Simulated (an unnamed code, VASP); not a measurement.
# SiC (Moissanite 3C) in two plane-wave programs, part 2 of 2

Wanted: the spread between two codes on one cell, functional and k mesh. The cell is taken from a series of runs on this material, whose earlier steps may have relaxed, scaled, displaced or heated it; both programs get it as it stands.

VASP 6.6.1 and the unnamed code.

So far: Starting point; VASP: G0W0 gap, PBE0 form with 90 % exact exchange.

## (3) the unnamed code: G0W0 gap, PBE0 form with 90 % exact exchange

Level of this step: the unnamed code beside VASP: G0W0 on Kohn-Sham DFT, plane waves, PBE0 form with 90 % exact exchange (unnamed code).

The unnamed code runs on its PAW soft_1 files.

The same cell, functional and mesh now go to the unnamed code, which takes its cutoff from its data sets.

input.yaml

```yaml
crystal:
  lattice:
    - [0.0, 2.179, 2.179]
    - [2.179, 0.0, 2.179]
    - [2.179, 2.179, 0.0]
  atoms:
    - { symbol: Si, position: [0.0, 0.0, 0.0] }
    - { symbol: C, position: [0.25, 0.25, 0.25] }
kpoints:
  mp_grid: { grid: [8, 8, 8] }
hamiltonian:
  xc: { exchange: pbe, correlation: pbe, exx: { coeff: 0.9 } }
  pseudopotentials: { kind: paw, paw: { folder: soft_1 } }
scf:
  occupations: { method: fixed }
gw:
  n_empty_bands: 86
  ecut_chi: 150.0
  qp_bands: [v2, c2]
  qp_kpoints: band_edges
  screening: { model: contour_deformation }
```

The run is started by

```
dft run input.yaml --threads 3 --pin off --max-ram 92160MiB --backend cuda --events-out ev --progress --plain --runs-dir out --devices 1 --max-vram 13GiB
```

Numbers of over 12 decimals in the logs are rounded to 6 here.

Output:

```text
GPUs: using 1 of 1 available (devices: 1).
Engine: dft, x86_64-unknown-linux-gnu
Pseudopotentials: kind: paw
Pseudopotential: Si, paw, valence charge 4, recommended cutoff 420 eV (normal), soft_1/Si.paw
Pseudopotential: C, paw, valence charge 4, recommended cutoff 420 eV (normal), soft_1/C.paw
Functional definition: unnamed
  parameter a_1 = 0.9
  exchange = (1 - a_1)*pbe_x + a_1*exact_x
  correlation = pbe_c
davidson cushion auto → on  (no smearing: the cushion is to keep the highest requested band from converging to the state above it; pin scf.eigensolver.cushion to override)
device memory: the entry about to start is reckoned to put 0.4 GiB on a device that reports 46.1 GiB free (of which the cap on the GPU budget leaves the run 13.0 GiB)
GPU FFT provider: cuFFT
GPU libraries: cuBLAS 13.8.2, cuFFT 12.4.0, cuSOLVER 12.3.4
Crystal: 2 atoms, lattice volume = 20.692 Å³
Basis set: ecut = 420 eV, 411 PW (Γ)
Bands: 8, of which v1, the nominal top of the filled ones, is band 4 counted from 1 (3 counted from 0)
Symmetry: 24 space group operations
Space group: F-43m (ITA 216), of the structure as read, at distance tolerance 2.7e-5 Å
k-points: 29 of 512 (time reversal used)
Non-local potential: Si, projectors of the file, l = 0: 2, l = 1: 2, l = 2: 1
Non-local potential: C, projectors of the file, l = 0: 2, l = 1: 2, l = 2: 1
PAW form: soft (Blöchl's): semilocal exchange-correlation on the pseudo side does not see the compensation charge
PAW frozen core: Si, regenerated for the run's functional, and the local potential with it (the file was generated under x = pbe(κ = 0.804, μ = 0.219515), c = pbe(β = 0.066725))
PAW frozen core: C, regenerated for the run's functional, and the local potential with it (the file was generated under x = pbe(κ = 0.804, μ = 0.219515), c = pbe(β = 0.066725))
PAW one-centre angular grid: Si, 110 points (default); XC on 64 Gauss nodes
PAW one-centre angular grid: C, 110 points (default); XC on 64 Gauss nodes
Initial density: superposition of atomic densities (chi_scale 0.1, normalization cell, long waves kept (reshape's long-wave potential 0.00 eV rms))
Initial wavefunctions: pseudopotential atomic-orbital guess
GPU buffer pool allocated for 13824 grid points (all kernels)
GPU transforms: local potential and band sums: pruned to the plane-wave sphere, on 24×24×24
Functional: x = pbe(κ = 0.804, μ = 0.219515), c = pbe(β = 0.066725), warm-up for x = 0.1 pbe(κ = 0.804, μ = 0.219515) + 0.9 exact, c = pbe(β = 0.066725)
SCF iter   1: F=—  HF=-888.650476 eV  |F-HF|=—  |Δ(HF+E_count)|=         —  Δρ=1.39e-1  dr2=4.89e0  ethr=1.00e-1  ⟨swp⟩=4.2  Hψ=915  notcnv=0
preconditioner: auto → none  [insulator: Δε(μ)=3.268 eV  Ē_g=14.756 eV  n_scr=0 (ndim 8)  ℏωp=23.1 eV  f_vac=0.000]
iter 2 solved again at ethr=3.77e-3 eV; its pass at ethr=6.11e-2 eV (dr2=3.02e-1 eV) is discarded
SCF iter   2: F=—  HF=-887.217204 eV  |F-HF|=—  |Δ(HF+E_count)|=    1.43e0  Δρ=4.91e-2  dr2=3.05e-1  ethr=3.77e-3  ⟨swp⟩=2.3  Hψ=1214  notcnv=0
SCF iter   3: F=—  HF=-887.141849 eV  |F-HF|=—  |Δ(HF+E_count)|=   7.54e-2  Δρ=2.00e-2  dr2=4.13e-2  ethr=3.77e-3  ⟨swp⟩=2.0  Hψ=580  notcnv=0
SCF iter   4: F=—  HF=-887.141149 eV  |F-HF|=—  |Δ(HF+E_count)|=   7.00e-4  Δρ=1.61e-3  dr2=6.55e-4  ethr=5.16e-4  ⟨swp⟩=2.5  Hψ=597  notcnv=0
SCF iter   5: F=-887.141107 eV  HF=-887.141105 eV  |F-HF|=1.82e-6  |Δ(HF+E_count)|=   4.41e-5  Δρ=1.37e-4  dr2=1.81e-6  ethr=8.19e-6  ⟨swp⟩=3.6  Hψ=782  notcnv=0
SCF 1 stopped early in 5 iterations: F = -887.141107 eV  dr2 = 1.81e-6
  greatest PAW one-centre occupation: 0.647 electrons in one spin orbital (limit 2), on the C atom at site 1 (counted from 0), in its partial waves of l = 0
device memory: the entry about to start is reckoned to put 1.1 GiB on a device that reports 45.2 GiB free (of which the cap on the GPU budget leaves the run 13.0 GiB)
GPU FFT provider: cuFFT
GPU libraries: cuBLAS 13.8.2, cuFFT 12.4.0, cuSOLVER 12.3.4
Initial density: handed on by an earlier stage of this run
Initial wavefunctions: those handed on with the density
GPU buffer pool allocated for 13824 grid points (all kernels)
GPU transforms: local potential and band sums: pruned to the plane-wave sphere, on 24×24×24
Functional: x = 0.1 pbe(κ = 0.804, μ = 0.219515) + 0.9 exact, c = pbe(β = 0.066725)
Exchange kernel: α = 0.9000, full range, Wigner–Seitz truncation, v(0) = 16722.1931 eV·Å³, q-mesh 8×8×8, nearest image of the exchange supercell L = 24.65 Å, pair-density grid 15×15×15, without the augmentation charges, whose exchange is taken in its separable form by FFT convolution over the k-point mesh (sized by the pseudopotential files, 18×18×18 at the most), smooth part of the exact exchange by density-matrix convolution in up to 1.84 GiB of GPU memory as planned if the GPU has room (build and FFT work areas not counted)
Frozen-core exchange: fock
[...]
Frozen-core exchange: fock
SCF iter   1: F=—  HF=-890.560350 eV  |F-HF|=—  |Δ(HF+E_count)|=         —  Δρ=4.76e-5  dr2=3.15e-7  ethr=1.24e-7  ⟨swp⟩=2.9  Hψ=636  notcnv=0
preconditioner: auto → none  [insulator: Δε(μ)=7.427 eV  Ē_g=23.987 eV  n_scr=0 (ndim 8)  ℏωp=23.1 eV  f_vac=0.000]
SCF iter   2: F=-890.560349 eV  HF=-890.560349 eV  |F-HF|=5.38e-8  |Δ(HF+E_count)|=   8.19e-8  Δρ=2.20e-5  dr2=5.44e-8  ethr=3.53e-9  ⟨swp⟩=3.6  Hψ=669  notcnv=0  defer=1
[...]
Exchange-term sweep: 24 of 29 (spin, k) points
Exchange-term sweep: 25 of 29 (spin, k) points
Exchange-term sweep: 27 of 29 (spin, k) points
Exchange-term sweep: 28 of 29 (spin, k) points
Exchange-term sweep: 29 of 29 (spin, k) points
G₀W₀ screening: q 1/29
[... further progress lines ...]
hybrid SCF converged: 3 outer / 13 inner (+5 warm-up), last move |dexx| = 1.80e-7 eV, tail = 1.27e-7 eV
Stability not checked: this state was not tested for a lower state beside it, because the functional holds exact exchange (a hybrid, or Hartree-Fock), whose exchange loop this test does not read (fock_operator; see scf.lower_state_search)
Free energy (F): -890.560349 eV
Frozen-core exchange: fock
Harris-Foulkes:  -890.560350 eV  (|F-HF|=5.38e-8)
Internal energy: -890.560349 eV  (E = F + TS)
E sigma→0 (E₀):  -890.560349 eV
Fermi energy:    5.733470 eV
--- Per-component energies (eV) ---
  E_band       = -18.293078
  E_kinetic    = 133.908904
  E_local      = -92.835423  (includes V_loc(G=0)·N_el)
  E_nonlocal   = 41.659372
  E_hartree    = 32.150544
  E_xc         = -20.369888
  E_vxc        = -21.587133  (∫ρ·V_xc dr)
  E_exx        = -67.093043  (= α·E_x^exact, valence–valence)
  E_paw        = -632.932317  (= ΣΔE_a)
  E_vpaw       = -9.555195  (= ΣTr[D̂ρ^β])
  E_aug_tail   = 0.000051  (compensation charges beyond the density's cutoff)
  E_ewald      = -284.783780
  E_core_change = -0.264770  (= ΣΔE_core)
  E_smearing   = -0.000000  (= −TS)
  E_closure    = -0.000000  (closes the sum)
  Σ components = -890.560349   (vs F -890.560349, Δ=1.14e-13)
--- Band table (eV; the first three rows and the last of 29) ---
  k-point 0: bands = ["-15.3325", "5.7335", "5.7335", "5.7335", "19.5749", "20.6030"]
  k-point 1: bands = ["-14.9349", "3.8028", "5.4730", "5.4730", "19.6884", "21.0802"]
  k-point 2: bands = ["-13.7751", "-0.0256", "4.9308", "4.9308", "19.0615", "21.3604"]
  k-point 28: bands = ["-8.6890", "-3.6172", "-0.9067", "-0.2597", "17.8819", "22.9773"]
  guard bands above this table: 2 of the run's 8 bands. The solve was not asked for them (output.publish_guard_bands: true or output.eigenvalues: true publishes all)
--- G₀W₀: contour deformation, 5 samples at zero and on the imaginary axis and 3 off it, 512 q-points, 86 empty bands' worth ---
  eigenvalues of the whole cell's RPA ε∞ on this k-mesh (on a slab, of 1 + 4πα/V) = 3.3708, 3.3708, 3.3708; static W/v taken at q = 0 is 0.296664
  bands read: the sum over 90 bands ends inside a degenerate multiplet in 5 slots, whose members it reads at an even weight; the widest, k=1: bands 90 to 91 (counted from 1) at 1/2 each
  gw.qp_kpoints: band_edges: 13 of 29 stored k-points solved, in 2 passes; an edge of the gap read off the rows below is read off those points alone
    valence top: of the k-points left out ik 6 came nearest to being solved in a further pass, in band 4 (counted from 1, as in the quasiparticle table): it holds the edge there only if its correction is more favourable than any solved in that band by at least 0.759 eV; those differ by 0.516 eV
    conduction bottom: of the k-points left out ik 27 came nearest to being solved in a further pass, in band 5 (counted from 1, as in the quasiparticle table): it holds the edge there only if its correction is more favourable than any solved in that band by at least 1.238 eV; those differ by 0.780 eV
    ik  band        ε_KS         Σx   Σc(E_QP)       V_xc       Z   E_QP_lin       E_QP  E_QP is
     0     3      5.7335   -18.5115     1.3654   -19.4015  0.8756     7.9771     7.9888  root
     0     4      5.7335   -18.5115     1.3654   -19.4015  0.8756     7.9771     7.9888  root
     0     5     19.5749    -8.6215    -4.1659   -10.7576  0.8719    17.5579    17.5450  root
     0     6     20.6030    -7.7358    -3.9629    -9.7836  0.8815    18.6986    18.6879  root
     1     3      5.4730   -18.5310     1.3935   -19.4229  0.8752     7.7462     7.7584  root
     1     4      5.4730   -18.5310     1.3935   -19.4229  0.8752     7.7462     7.7584  root
     1     5     19.6884    -8.0775    -4.0386   -10.1875  0.8773    17.7710    17.7599  root
     1     6     21.0802    -7.6509    -4.0374    -9.7019  0.8794    19.1057    19.0938  root
     2     3      4.9308   -18.6078     1.4603   -19.4989  0.8743     7.2688     7.2822  root
     2     4      4.9308   -18.6078     1.4603   -19.4989  0.8743     7.2688     7.2822  root
     2     5     19.0615    -8.1829    -3.9293   -10.2604  0.8808    17.2193    17.2097  root
     2     6     21.3604    -7.0629    -4.0912    -9.1387  0.8787    19.3578    19.3450  root
     3     3      4.4813   -18.7034     1.5217   -19.5887  0.8734     6.8740     6.8884  root
     3     4      4.4813   -18.7034     1.5217   -19.5887  0.8734     6.8740     6.8884  root
     3     5     18.5794    -8.4132    -3.8742   -10.4672  0.8820    16.7681    16.7591  root
     3     6     20.7194    -6.5373    -4.0128    -8.6333  0.8818    18.8138    18.8027  root
     4     3      4.3153   -18.7454     1.5454   -19.6281  0.8730     6.7287     6.7435  root
     4     4      4.3153   -18.7454     1.5454   -19.6281  0.8730     6.7287     6.7435  root
     4     5     18.4183    -8.5153    -3.8559   -10.5595  0.8823    16.6154    16.6066  root
     4     6     20.3747    -6.4238    -3.9729    -8.5236  0.8831    18.5118    18.5016  root
     5     3      4.8264   -18.4465     1.4587   -19.3495  0.8743     7.1746     7.1881  root
     5     4      4.8264   -18.4465     1.4587   -19.3495  0.8743     7.1746     7.1881  root
     5     5     19.1342    -7.4654    -3.8968    -9.5680  0.8827    17.3490    17.3399  root
     5     6     20.8510    -8.4108    -4.2095   -10.4948  0.8712    18.7401    18.7255  root
[...]
18     3      0.4165   -18.3116     1.9590   -19.2409  0.8639     3.2776     3.3047  root
    18     4      1.7779   -18.6447     1.8412   -19.5360  0.8674     4.4883     4.5104  root
    18     5     14.2507    -6.5976    -3.4815    -8.7265  0.8902    12.9024    12.8982  root
    18     6     18.0588    -7.0381    -3.7226    -9.1308  0.8888    16.4357    16.4290  root
    20     3      1.4598   -18.6671     1.8826   -19.5559  0.8666     4.2080     4.2313  root
    20     4      1.4598   -18.6671     1.8826   -19.5559  0.8666     4.2080     4.2313  root
    20     5     13.1613    -6.5042    -3.3927    -8.6472  0.8920    11.9151    11.9116  root
    20     6     16.7211    -7.0152    -3.6008    -9.1149  0.8923    15.2253    15.2200  root
```

The job ended after 1.7 min (1 × NVIDIA H100 80GB HBM3 (shared by up to 6 runs) with 3 threads of AMD EPYC 7R13 (Zen 3), shared host; peak memory 1.4 GiB).

## (4) Side by side

Known differences besides the potentials themselves: exact exchange at q = 0 is treated differently, which shows on coarse meshes; VASP keeps PBE cores, the unnamed code makes them for the functional; fixed occupations in the unnamed code, narrow Gaussian smearing in VASP; the cutoff is 420 eV in the unnamed code and 440 eV in VASP; the unnamed code integrates over frequency by contour deformation, VASP on a grid of NOMEGA points; the unnamed code's G0W0 levels solve the quasiparticle equation, VASP's are linearised. Total energies have different zeros and are not compared.

Both answers:

| quantity | unnamed code | VASP | difference |
| --- | --- | --- | --- |
| G0W0 gap on the mesh (eV) | 3.92 | 2.73 | +1.20 |
| Kohn-Sham gap under it (eV) | 7.43 | 2.95 | +4.47 |

## (5) Summary of results

| Quantity | Value |
| --- | --- |
| difference in G0W0 gap on the mesh (G0W0 gap, PBE0 form with 90 % exact exchange) | 1.2 eV |

**Reading.** The difference in G0W0 gap on the mesh is 1.2 eV (G0W0 gap, PBE0 form with 90 % exact exchange). Part of the difference in the G0W0 gap can come from VASP's linearised levels. Such differences can come from data sets, numerical settings and the points named under the comparisons, not from the functional's error against experiment.

## Correction: the share of exact exchange, and the frequency grid

This part doesn't show the input or log of the run discussed here.

The two programs did not start from the same functional. The comparison was meant to have 90 % exact exchange, as the headings say and as the unnamed code was given, but the INCAR of VASP's G0W0 run has AEXX = 0.25. That is a valid input, so VASP had no reason to object, and the first comparison says nothing about the programs. The ground state, the empty bands and the GW step all have to be run again with the right share.

The frequency grid is coarse too. NOMEGA = 64 has to cover frequencies up to 246 eV, and near 10 eV its points are 0.54 eV apart. A coarse grid also brings a wide broadening, because the default CSHIFT goes as OMEGAMAX/NOMEGA, and that shifts the quasiparticle levels.

The rerun takes more frequencies, sets the end of the grid's dense part (OMEGAMAX), and fixes CSHIFT so that grid and broadening can be tested one at a time. After a fresh ground state and empty bands, the GW step runs with these changes:

```diff
-AEXX = 0.25
+AEXX = 0.9
-NOMEGA = 64
+NOMEGA = 384
+MAXMEM = 1400
+OMEGAMAX = 30
+CSHIFT = 0.2
```

MAXMEM only caps each rank's memory. One finer run alone wouldn't show convergence, so it is part of a series:

| run | NOMEGA | OMEGAMAX (eV) | CSHIFT (eV) | spacing near 10 eV (eV) | gap (eV) |
| --- | --- | --- | --- | --- | --- |
| first run | 64 | default | default | 0.54 | 2.726 |
| with AEXX mended | 64 | default | default | 0.70 | 3.986 |
| test | 192 | 30 | 0.4 | 0.30 | 3.985 |
| test | 192 | 30 | 0.2 | 0.30 | 3.976 |
| rerun | 384 | 30 | 0.2 | 0.15 | 3.976 |

Doubling the grid from 192 to 384 points moves the gap by under 1 meV. Halving the broadening from 0.4 to 0.2 eV moves it by 9 meV. The rerun is thus converged in the frequency integration to about 0.02 eV. The first run was on 8 MPI ranks of Intel Xeon Platinum 8375C at 2.90GHz (Ice Lake), shared host. The new runs used another build of VASP 6.6.1, on 8 MPI ranks of AMD EPYC (Zen 4) in a virtual machine, shared host.

The quasiparticle gap on this mesh is 3.98 eV, not 2.73 eV: the first set-up put it 1.25 eV (31 %) too low. Convergence in the bands, the response cutoff and the k mesh is a separate matter, which this test doesn't settle.

Beside the unnamed code, whose run is unchanged:

| quantity (eV) | unnamed code | VASP, first | VASP, rerun | difference, first | difference, rerun |
| --- | --- | --- | --- | --- | --- |
| G0W0 gap | 3.92 | 2.73 | 3.98 | +1.20 | -0.05 |
| starting gap | 7.43 | 2.95 | 7.47 | +4.47 | -0.04 |

The two programs' G0W0 gaps were 1.20 eV apart, and now are 0.05 eV apart. Most of the first difference came from VASP's set-up.

[Lines on the potential files, build, host, timing and source positions are cut from VASP's logs without a mark.]

[Logs are printed without paths, hosts, clocks, repeated set-up lines and the standing remarks that a program may print on its own settings, such as how far it seeks lower states.]

[Hosts, paths, dates, database ids (printed as entryN), source tags and the programs' standing remarks are cut or masked in the printed files.]
